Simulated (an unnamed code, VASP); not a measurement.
# Cross-check of TiC between VASP and the unnamed code, part 2 of 2

Wanted: the spread between two codes on one cell, functional and k mesh. The cell is taken from a series of runs on this material, whose earlier steps may have relaxed, scaled, displaced or heated it; both programs get it as it stands.

VASP 6.6.1 and the unnamed code.

So far: The structure; VASP: elastic constants, LDA.

### Step 3. The unnamed code: elastic constants, LDA

Level of this step: the unnamed code beside VASP: Kohn-Sham DFT, plane waves, LDA (unnamed code).

The unnamed code runs on its default PAW (the set named soft_2) files.

The same cell, functional (in two slightly different forms), mesh and smearing now go to the unnamed code.

input.yaml reads:

```yaml
crystal:
  lattice:
    - [0.0, 2.1467040447, 2.1467040447]
    - [2.1467040447, 0.0, 2.1467040447]
    - [2.1467040447, 2.1467040447, 0.0]
  atoms:
    - { symbol: Ti, position: [0.0, 0.0, 0.0] }
    - { symbol: C, position: [0.5, 0.5, 0.5] }
kpoints:
  mp_grid: { grid: [20, 20, 20] }
hamiltonian:
  xc: lda
scf:
  occupations: { method: methfessel_paxton, width: 0.25 }
output:
  forces: true
  stress: true
  eigenvalues: true
basis:
  ecutwfc: 190.0
elastic:
  mode: relaxed_ion
  stencil: two_point
  amplitude: 0.01
```

Started as:

```sh
$ dft run input.yaml --threads 4 --pin off --max-ram 16384MiB --backend cpu --events-out ev --progress --plain --runs-dir out
```

Numbers of over 12 decimals in the logs are rounded to 6 here.

The log of the run:

```text
Warning: basis.ecutwfc = 190 eV is below the records' recommended 420 eV, and the density's cutoff is lower with it unless basis.ecutrho_ratio is high enough to keep the records' density cutoff: compare with a run at a higher cutoff
Engine: dft, aarch64-unknown-linux-gnu
Pseudopotentials: kind: paw
Pseudopotential: Ti, paw, valence charge 12, recommended cutoff 420 eV (normal), Ti.paw
Pseudopotential: C, paw, valence charge 4, recommended cutoff 420 eV (normal), C.paw
Functional definition: SPW92
  exchange = slater_x
  correlation = pw_c
Crystal: 2 atoms, lattice volume = 19.785 Å³
Basis set: ecut = 190 eV, 113 PW (Γ)
Bands: 12, of which v1, the nominal top of the filled ones, is band 8 counted from 1 (7 counted from 0)
Symmetry: 48 space group operations
Space group: Fm-3m (ITA 225), of the structure as read, at distance tolerance 2.7e-5 Å
k-points: 256 of 8000
Non-local potential: Ti, projectors of the file, l = 0: 3, l = 1: 2, l = 2: 3, l = 3: 1
Non-local potential: C, projectors of the file, l = 0: 2, l = 1: 2, l = 2: 1
PAW form: soft (Blöchl's): semilocal exchange-correlation on the pseudo side does not see the compensation charge
PAW frozen core: Ti, regenerated for the run's functional, and the local potential with it (the file was generated under x = pbe(κ = 0.804, μ = 0.219515), c = pbe(β = 0.066725))
PAW frozen core: C, regenerated for the run's functional, and the local potential with it (the file was generated under x = pbe(κ = 0.804, μ = 0.219515), c = pbe(β = 0.066725))
PAW one-centre angular grid: Ti, 590 points (default); XC on 64 Gauss nodes
PAW one-centre angular grid: C, 110 points (default); XC on 64 Gauss nodes
Initial density: superposition of atomic densities (neutral atoms: chi_scale 0, normalization atom), corrected by the library's trained network
Initial wavefunctions: pseudopotential atomic-orbital guess
Functional: x = slater, c = lda
SCF iter   1: F=—  HF=-2687.162704 eV  |F-HF|=—  |Δ(HF+E_count)|=         —  Δρ=1.03e-1  dr2=9.33e-1  ethr=1.77e-3  ⟨swp⟩=3.1  Hψ=12310  notcnv=0
preconditioner: auto → none  [metal: Δε(μ)=0.028 eV  Ē_g=8.795 eV  σ=0.250 eV  W_gap=0.10  n_scr=8 (ndim 8)  ℏωp=23.6 eV  f_vac=0.000  D(μ)=0.27/eV (n_scr^D=0)  sad-step TF]
SCF iter   2: F=—  HF=-2686.504789 eV  |F-HF|=—  |Δ(HF+E_count)|=   6.58e-1  S|Δr|=    0.00e0  Δρ=4.79e-2  dr2=1.82e-1  ethr=1.77e-3  ⟨swp⟩=2.0  Hψ=8191  notcnv=0
SCF iter   3: F=—  HF=-2686.362036 eV  |F-HF|=—  |Δ(HF+E_count)|=   1.43e-1  S|Δr|=    0.00e0  Δρ=3.49e-3  dr2=2.04e-3  ethr=1.13e-3  ⟨swp⟩=2.0  Hψ=6140  notcnv=0
SCF iter   4: F=—  HF=-2686.362463 eV  |F-HF|=—  |Δ(HF+E_count)|=   4.27e-4  S|Δr|=    0.00e0  Δρ=2.29e-4  dr2=3.91e-6  ethr=1.28e-5  ⟨swp⟩=2.5  Hψ=4032  notcnv=0
SCF iter   5: F=—  HF=-2686.362465 eV  |F-HF|=—  |Δ(HF+E_count)|=   2.28e-6  S|Δr|=    0.00e0  Δρ=3.58e-5  dr2=1.23e-7  ethr=2.44e-8  ⟨swp⟩=2.0  Hψ=3917  notcnv=0
SCF iter   6: F=—  HF=-2686.362467 eV  |F-HF|=—  |Δ(HF+E_count)|=   1.39e-6  S|Δr|=    0.00e0  Δρ=2.98e-6  dr2=1.00e-9  ethr=7.68e-10  ⟨swp⟩=2.1  Hψ=3743  notcnv=0
SCF iter   7: F=—  HF=-2686.362467 eV  |F-HF|=—  |Δ(HF+E_count)|=  8.41e-11  S|Δr|=    0.00e0  Δρ=5.54e-7  dr2=6.90e-11  ethr=6.27e-12  ⟨swp⟩=2.5  Hψ=4638  notcnv=0
SCF iter   8: F=—  HF=-2686.362467 eV  |F-HF|=—  |Δ(HF+E_count)|=  1.55e-11  S|Δr|=    0.00e0  Δρ=3.53e-8  dr2=1.99e-13  ethr=4.31e-13 (applied; sched 1.00e-12)  ⟨swp⟩=2.3  Hψ=3962  notcnv=0
SCF iter   9: F=-2686.362467 eV  HF=-2686.362467 eV  |F-HF|=4.55e-13  |Δ(HF+E_count)|=  4.55e-13  S|Δr|=    0.00e0  Δρ=2.16e-9  dr2=4.85e-16  ethr=1.00e-12  ⟨swp⟩=4.0  Hψ=8763  notcnv=0
the search or the solves at the SCF's close seem to have found levels that the self-consistency loop had missed (the run counts 1). By its estimate they hold under 1e-12 electrons; where the run keeps them, the occupations were computed again with them
SCF 1 converged in 9 iterations: F = -2686.362467 eV  dr2 = 4.85e-16
  greatest PAW one-centre occupation: 1.113 electrons in one spin orbital (limit 2), on the Ti atom at site 0 (counted from 0), in its partial waves of l = 1
Crystal: 2 atoms, lattice volume = 19.588 Å³
Symmetry: 16 space group operations
k-points: 641 of 8000
Initial density: handed on by an earlier stage of this run
Initial wavefunctions: those handed on with the density
iter 1 solved again at ethr=1.66e-5 eV; its pass at ethr=3.10e-3 eV (dr2=2.66e-3 eV) is discarded
[...]
preconditioner: auto → none  [metal: Δε(μ)=0.013 eV  Ē_g=8.394 eV  σ=0.250 eV  W_gap=0.04  n_scr=8 (ndim 8)  ℏωp=23.7 eV  f_vac=0.000  D(μ)=0.29/eV (n_scr^D=0)]
[...]
SCF 2 converged in 8 iterations: F = -2686.374757 eV  dr2 = 8.52e-14
Crystal: 2 atoms, lattice volume = 19.983 Å³
[...]
preconditioner: auto → none  [metal: Δε(μ)=0.016 eV  Ē_g=8.251 eV  σ=0.250 eV  W_gap=0.05  n_scr=8 (ndim 8)  ℏωp=23.5 eV  f_vac=0.000  D(μ)=0.32/eV (n_scr^D=0)]
[...]
SCF 3 converged in 6 iterations: F = -2686.375959 eV  dr2 = 1.34e-14
Symmetry: 8 space group operations
k-points: 1166 of 8000
[...]
preconditioner: auto → none  [metal: Δε(μ)=0.003 eV  Ē_g=8.312 eV  σ=0.250 eV  W_gap=0.01  n_scr=8 (ndim 8)  ℏωp=23.6 eV  f_vac=0.000  D(μ)=0.30/eV (n_scr^D=0)]
[...]
SCF iter   5: F=—  HF=-2686.384553 eV  |F-HF|=—  |Δ(HF+E_count)|=  1.46e-11  S|Δr|=    0.00e0  Δρ=3.85e-7  dr2=2.84e-11  ethr=8.66e-12  ⟨swp⟩=2.6  Hψ=21448  notcnv=0
SCF iter   6: F=—  HF=-2686.384553 eV  |F-HF|=—  |Δ(HF+E_count)|=  6.82e-12  S|Δr|=    0.00e0  Δρ=9.31e-8  dr2=2.00e-12  ethr=1.77e-13 (applied; sched 1.00e-12)  ⟨swp⟩=2.6  Hψ=20625  notcnv=0
SCF iter   7: F=-2686.384553 eV  HF=-2686.384553 eV  |F-HF|=1.36e-12  |Δ(HF+E_count)|=  1.36e-12  S|Δr|=    0.00e0  Δρ=1.43e-8  dr2=3.70e-14  ethr=1.00e-12  ⟨swp⟩=2.6  Hψ=45909  notcnv=0
SCF 4 converged in 7 iterations: F = -2686.384553 eV  dr2 = 3.70e-14
iter 1 solved again at ethr=1.03e-7 eV; its pass at ethr=3.10e-3 eV (dr2=1.65e-5 eV) is discarded
SCF iter   1: F=—  HF=-2686.384564 eV  |F-HF|=—  |Δ(HF+E_count)|=         —  Δρ=4.14e-4  dr2=1.76e-5  ethr=1.03e-7  ⟨swp⟩=1.8  Hψ=92627  notcnv=0
preconditioner: auto → none  [metal: Δε(μ)=0.006 eV  Ē_g=8.311 eV  σ=0.250 eV  W_gap=0.02  n_scr=8 (ndim 8)  ℏωp=23.6 eV  f_vac=0.000  D(μ)=0.30/eV (n_scr^D=0)]
SCF iter   2: F=—  HF=-2686.384555 eV  |F-HF|=—  |Δ(HF+E_count)|=   8.46e-6  S|Δr|=    0.00e0  Δρ=1.38e-4  dr2=1.65e-6  ethr=1.03e-7  ⟨swp⟩=2.2  Hψ=22405  notcnv=0
SCF iter   3: F=—  HF=-2686.384553 eV  |F-HF|=—  |Δ(HF+E_count)|=   2.45e-6  S|Δr|=    0.00e0  Δρ=2.21e-5  dr2=4.69e-8  ethr=1.03e-8  ⟨swp⟩=2.0  Hψ=23166  notcnv=0
SCF iter   4: F=—  HF=-2686.384553 eV  |F-HF|=—  |Δ(HF+E_count)|=   1.88e-8  S|Δr|=    0.00e0  Δρ=1.26e-6  dr2=1.64e-10  ethr=2.93e-10  ⟨swp⟩=2.9  Hψ=24338  notcnv=0
SCF iter   5: F=—  HF=-2686.384553 eV  |F-HF|=—  |Δ(HF+E_count)|=  1.41e-11  S|Δr|=    0.00e0  Δρ=1.06e-7  dr2=8.40e-13  ethr=1.02e-12  ⟨swp⟩=2.0  Hψ=16272  notcnv=0
SCF iter   6: F=-2686.384553 eV  HF=-2686.384553 eV  |F-HF|=4.55e-13  |Δ(HF+E_count)|=  4.55e-13  S|Δr|=    0.00e0  Δρ=5.37e-9  dr2=2.64e-15  ethr=1.00e-12  ⟨swp⟩=3.9  Hψ=38999  notcnv=0
SCF 5 converged in 6 iterations: F = -2686.384553 eV  dr2 = 2.64e-15
SCF converged after 9 iterations
Stability not checked: this state was not tested for a lower state beside it, because cold or Methfessel-Paxton smearing, or corrected tetrahedra, fill the levels in a way that the test cannot read (fill_not_monotonic; see scf.lower_state_search)
Free energy (F): -2686.362467 eV
Harris-Foulkes:  -2686.362467 eV  (|F-HF|=4.55e-13)
Internal energy: -2686.362846 eV  (E = F + TS)
E sigma→0 (E₀):  -2686.362562 eV
Entropy (-TS):   0.000380 eV (0.190 meV/atom)
Fermi energy:    15.079488 eV
--- Per-component energies (eV) ---
  E_band       = -115.313478
  E_kinetic    = 374.481981
  E_local      = -747.148929  (includes V_loc(G=0)·N_el)
  E_nonlocal   = 29.629976
  E_hartree    = 298.896165
  E_xc         = -149.977003
  E_vxc        = -188.380708  (∫ρ·V_xc dr)
  E_paw        = -1087.031806  (= ΣΔE_a)
  E_vpaw       = -181.691120  (= ΣTr[D̂ρ^β])
  E_aug_tail   = 0.002992  (compensation charges beyond the density's cutoff)
  E_ewald      = -1405.605005
  E_core_change = 0.388783  (= ΣΔE_core)
  E_smearing   = 0.000380  (= −TS)
  E_closure    = -0.000000  (closes the sum)
  Σ components = -2686.362467   (vs F -2686.362467, Δ=0.00e0)
--- Forces (eV/Å), atoms counted from 1 ---
  atom   1  Ti    -0.00000000     0.00000000     0.00000000
  atom   2  C      0.00000000    -0.00000000    -0.00000000
  max |Σ_I F_I| component: 2.63e-30 eV/Å
--- Stress (GPa, compression-positive) ---
       -0.006668       0.000000       0.000000
        0.000000      -0.006668      -0.000000
       -0.000000       0.000000      -0.006668
  P = ⅓ Tr σ = -0.0067 GPa (-0.067 kbar)
--- Band table (eV; the first three rows and the last of 256) ---
  k-point 0: bands = [... 4 lower, 2.2069, 15.8864, 15.8864, 15.8864, 16.9791, 16.9791, 17.1438, 17.1438]
  k-point 1: bands = [... 4 lower, 2.2659, 15.4606, 15.7935, 15.7935, 16.2791, 16.2791, 16.8975, 17.9227]
  k-point 2: bands = [... 4 lower, 2.4416, 14.7519, 15.0805, 15.0805, 15.8065, 15.8065, 17.0304, 18.7395]
  k-point 255: bands = [... 4 lower, 5.1902, 11.8020, 11.8020, 12.2098, 18.0637, 18.0637, 19.3018, 20.3811]
--- Elastic constants: 2 strain directions × 2 members + reference (group order 48) ---
  dense FFT box of the reference and of every strained cell: 15×15×15
  strains applied: 11, 23; error gains: componentwise 1.00 (the most a stress slope's error grows in a printed constant), spectral 1.73 (1 for all six strains in a standard setting)
  C = ∂σ_k/∂η_j (tension-positive GPa; Voigt order 11 22 33 23 13 12):
       841.831    178.656    178.656      0.000     -0.000      0.000
       178.656    841.831    178.656      0.000      0.000      0.000
       178.656    178.656    841.831      0.000      0.000      0.000
         0.000      0.000      0.000    222.539      0.000     -0.000
         0.000      0.000     -0.000     -0.000    222.539     -0.000
         0.000     -0.000      0.000     -0.000     -0.000    222.539
  reference stress σ⁰ (GPa):      0.007      0.007      0.007      0.000     -0.000     -0.000
  C* (energy form; C + prestress term) asymmetry max|C*_kj − C*_jk| = 2.842e-14 GPa — a small one proves nothing (zero by symmetry where the batch's group is 432, −43m or m−3m); a large one is finite-difference/SCF noise where every solve meets its electron count
  moduli (Voigt/Reuss/Hill, GPa): K = 399.71/399.71/399.71   G = 266.16/256.25/261.20   E = 643.45   ν = 0.232
  mechanically stable: yes (min eigenvalue of sym C = 222.54 GPa)
  strain η (Voigt 11):  stress-route row diagonal C_11 = 841.83 GPa, energy-path curvature d²(F+E_count+ΔE)/dδ²/Ω₀ = 831.70 GPa
         δ    σ_11 (GPa)             F (eV)   n_scf  n_hpsi   n_pw
    -1.000e-2      -8.4235       -2686.3747566       8  143214    125   relax 0 steps, max|allowed force component| 1.38e-30 eV/Å
     1.000e-2       8.4131       -2686.3759587       6  129884    129   relax 0 steps, max|allowed force component| 2.47e-31 eV/Å
  strain η (Voigt 23):  stress-route row diagonal C_44 = 222.54 GPa, energy-path curvature d²(F+E_count+ΔE)/dδ²/Ω₀ = 218.34 GPa
         δ    σ_23 (GPa)             F (eV)   n_scf  n_hpsi   n_pw
    -1.000e-2      -2.2255       -2686.3845526       7  241627    126   relax 0 steps, max|allowed force component| 3.94e-30 eV/Å
     1.000e-2       2.2253       -2686.3845528       6  229499    126   relax 0 steps, max|allowed force component| 3.45e-30 eV/Å
```

The job ended after 8.2 s (4 threads of Arm Neoverse V1, shared host; peak memory 0.43 GiB).

The column dr2 measures how far the density is from self-consistency, as an energy; F and HF (Harris–Foulkes) agree once it is small.

### Step 4. Comparison

Known differences besides the potentials themselves: the cutoff is 190 eV in the unnamed code and 600 eV in VASP; VASP's log shows a relativistic correction to its local exchange, the unnamed code's none; VASP takes each elastic constant from one size of strain, the unnamed code from those that its log lists; the unnamed code's log warns that its cutoff lies below the recommended one. Total energies have different zeros and are not compared.

The two programs side by side:

```csv
quantity,unnamed code,VASP,difference
C11 (GPa),841.8,541.0,+55.61 %
C22 (GPa),841.8,541.0,+55.61 %
C33 (GPa),841.8,541.0,+55.61 %
C12 (GPa),178.7,123.3,+44.91 %
C13 (GPa),178.7,123.3,+44.91 %
C23 (GPa),178.7,123.3,+44.91 %
C44 (GPa),222.5,173.2,+28.49 %
C55 (GPa),222.5,173.2,+28.49 %
C66 (GPa),222.5,173.2,+28.49 %
```

### Step 5. What came out

| Property | Result |
| --- | --- |
| difference in C11 (elastic constants, LDA) | 56 % |

What this shows: The difference in C11 is 56 % (elastic constants, LDA), beyond the 5 % picked in this series as the mark of a large difference. The unnamed code's own log doubts the convergence of its elastic constants, LDA run, which may account for the difference. Such differences can come from data sets, numerical settings and the points named under the comparisons, not from the functional's error against experiment.

### Correction: elastic constants of a cell under stress

This part doesn't show the input or log of the run discussed here.

The cell of VASP's elastic run of TiC at LDA isn't at equilibrium: it stands at a pressure of -5.9 GPa. IBRION = 6 differentiates the stress times the volume, which gives the slope of stress against strain only at zero stress. Otherwise the constants that change the volume, C11 to C33, come out too low in a compressed cell and too high in a stretched one, each by about the size of the stress along its axis, and VASP doesn't warn of it.

The slopes can be measured directly. The cell is stretched and compressed by 1 % along x, y and z, the atoms are relaxed in each of the six cells, and the stresses are differenced. Six more cells at 0.5 % test the step. Changes to INCAR:

```diff
-ISIF = 3
+ISIF = 2
-IBRION = 6
+IBRION = 2
-NFREE = 2
-POTIM = 0.015
-NSW = 1
+NSW = 40
-KPAR = 2
+KPAR = 4
+EDIFFG = -0.002
```

KPAR shares the k points among the ranks. The first run was on 2 MPI ranks of Intel Xeon Platinum 8488C (Sapphire Rapids), shared host. The new runs used another build of VASP 6.6.1, on 4 MPI ranks of AMD EPYC (Zen 4) in a virtual machine, shared host. In GPa, with Cij and Cji averaged:

| constant | first run | from ±1 % | from ±0.5 % | unnamed code |
| --- | --- | --- | --- | --- |
| C11 | 541.0 | 536.1 | 535.6 | 841.8 |
| C12 | 123.3 | 118.2 | 118.2 | 178.7 |
| mean of the nine (Voigt bulk modulus) | 262.5 | 257.5 | 257.4 | 399.7 |

Halving the strain moves no constant by more than 0.6 GPa. On average the direct constants lie 5.0 GPa below the first ones, close to the 5.9 GPa expected from the pressure. The unnamed code's mean less VASP's goes from +137.2 to +142.2 GPa. The shear constants weren't repeated. Relaxing the cell to zero stress before an elastic run avoids the question.

[Lines on the potential files, build, host, timing and source positions are cut from VASP's logs without a mark.]

[Logs are printed without paths, hosts, clocks, repeated set-up lines and the standing remarks that a program may print on its own settings, such as how far it seeks lower states.]

[Hosts, paths, dates, database ids (printed as entryN), source tags and the programs' standing remarks are cut or masked in the printed files.]
